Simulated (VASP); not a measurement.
Crystal: Hf3SnS4.

```
Hf Sn S
1.0
     3.66188   -0.02472    0.01610
    -1.85235    3.14219    0.01281
     0.07912    0.11834   17.59227
Hf Sn S
3 1 4
Direct
  0.00988 0.04055 0.01419
  0.57684 0.32602 0.62152
  0.34878 0.68225 0.37002
  0.00077 0.99440 0.50183
  0.62213 0.35092 0.92250
  0.36774 0.70571 0.08585
  0.41693 0.70551 0.69940
  0.67868 0.41363 0.28119
```

The cell was built by a generator and needn't be a form met in nature.

```yaml
Program: VASP 6.6.1
Task: relaxation of cell and atoms
Functional: PBE
Potentials_or_basis: VASP PAW PBE potentials, release 64 (Hf_pv, Sn_d, S)
Cutoff: 520 eV
k_mesh: 7 × 7 × 2
Occupations: gaussian, width 0.15 eV
Spin: no spin polarisation
```

At the start: pressure 0.7 GPa; volume 25.20 Å³/atom.

**Question.** Where does the relaxation end?

**Answer.** Over 33 steps the energy falls by 178.7 meV/atom and the volume is 24.73 Å³/atom (-1.9 %); space group Cm (No. 8, to 0.05 Å).

The path:
| step | energy change (eV) | largest force (eV/Å) | pressure (GPa) | volume (Å³) |
| --- | --- | --- | --- | --- |
| 1 | 0.0000 | 2.9880 | 0.73 | 201.60 |
| 2 | -0.8952 | 1.9057 | -2.80 | 204.59 |
| 3 | -0.9278 | 1.7123 | -2.59 | 204.09 |
| 4 | -1.1858 | 1.0109 | 2.62 | 193.35 |
| 5 | -1.1945 | 1.0858 | 1.75 | 194.89 |
| 6 | -1.3544 | 0.4558 | 0.02 | 197.75 |
| 7 | -1.3580 | 0.5403 | -0.24 | 198.29 |
| 8 | -1.4009 | 0.3416 | -0.19 | 197.87 |
| 9 | -1.4035 | 0.2790 | -0.15 | 197.74 |
| 10 | -1.4153 | 0.1541 | 0.19 | 196.99 |
| 11 | -1.4166 | 0.1388 | 0.26 | 196.72 |
| 12 | -1.4166 | 0.1493 | 0.31 | 196.62 |
| 13 | -1.4203 | 0.1294 | -0.34 | 197.77 |
| 14 | -1.4203 | 0.1134 | -0.29 | 197.66 |
| 15 | -1.4238 | 0.1001 | -0.06 | 197.26 |
| 16 | -1.4242 | 0.1010 | -0.01 | 197.08 |
| 17 | -1.4258 | 0.0468 | 0.17 | 196.92 |
| 18 | -1.4264 | 0.0599 | 0.27 | 196.76 |
| 19 | -1.4273 | 0.0499 | 0.05 | 197.24 |
| 20 | -1.4275 | 0.0614 | 0.00 | 197.48 |
| 21 | -1.4270 | 0.1088 | -0.27 | 197.96 |
| 22 | -1.4274 | 0.0669 | -0.12 | 197.57 |
| 23 | -1.4275 | 0.0654 | -0.08 | 197.52 |
| 24 | -1.4279 | 0.0593 | -0.02 | 197.60 |
| 25 | -1.4282 | 0.0913 | -0.08 | 197.83 |
| 26 | -1.4283 | 0.0784 | -0.10 | 197.77 |
| 27 | -1.4288 | 0.0738 | 0.05 | 197.59 |
| 28 | -1.4289 | 0.0625 | 0.18 | 197.42 |
| 29 | -1.4293 | 0.0507 | 0.21 | 197.57 |
| 30 | -1.4293 | 0.0649 | 0.00 | 198.01 |
| 31 | -1.4296 | 0.0446 | 0.04 | 197.83 |
| 32 | -1.4295 | 0.0493 | 0.07 | 197.69 |
| 33 | -1.4298 | 0.0263 | 0.05 | 197.85 |

Final structure:
```cif
data_structure
_symmetry_space_group_name_H-M 'P 1'
_symmetry_Int_Tables_number 1
_cell_length_a 3.6144
_cell_length_b 3.6154
_cell_length_c 17.4961
_cell_angle_alpha 88.823
_cell_angle_beta 91.048
_cell_angle_gamma 120.048
_cell_volume 197.85
loop_
_atom_site_label
_atom_site_type_symbol
_atom_site_fract_x
_atom_site_fract_y
_atom_site_fract_z
_atom_site_occupancy
Hf1 Hf 0.00105 0.03547 0.00673 1
Hf2 Hf 0.67487 0.34748 0.62226 1
Hf3 Hf 0.33310 0.69786 0.36823 1
Sn1 Sn 0.00541 0.02351 0.49521 1
S1 S 0.66281 0.37448 0.92336 1
S2 S 0.33692 0.69535 0.09017 1
S3 S 0.34607 0.67396 0.70072 1
S4 S 0.66154 0.37088 0.28982 1
```

Run time: the PBE cell relaxation behind this (8 atoms in its input) took 8.9 min of wall time on 4 MPI ranks of Intel Xeon 6975P-C (Granite Rapids). Command: `mpirun -np 4 vasp_std > vasp.out`. The host was shared, so the time is rough.

Follow-up:

There is a warning in the output of the VASP run above:

```
You have a (more or less) 'small supercell' and for smaller cells
it is recommended to use the reciprocal-space projection scheme!
The real-space optimization is not efficient for small cells and it
is also less accurate ...
Therefore, set LREAL=.FALSE. in the INCAR file.
```

LREAL = Auto evaluates the projectors on a real-space grid. That approximation is meant to save time in large cells, and LREAL = .FALSE. avoids its error.

The run was repeated with this line in the INCAR, all else as before:

```
LREAL = .FALSE.
```

The warning no longer appears.

|  | first run | second run |
| --- | --- | --- |
| relaxed volume per atom (Å³) | 24.73 | 24.75 |
| relaxed length of the first cell vector (Å) | 3.614 | 3.614 |
| relaxed length of the second cell vector (Å) | 3.615 | 3.614 |
| relaxed length of the third cell vector (Å) | 17.496 | 17.512 |

Here the values hardly move, which could only be known by checking.

Both runs used VASP 6.6.1, the later one in a build with local bug fixes. The second took 68 min on one core of an Intel Xeon Platinum 8375C, on a shared host.
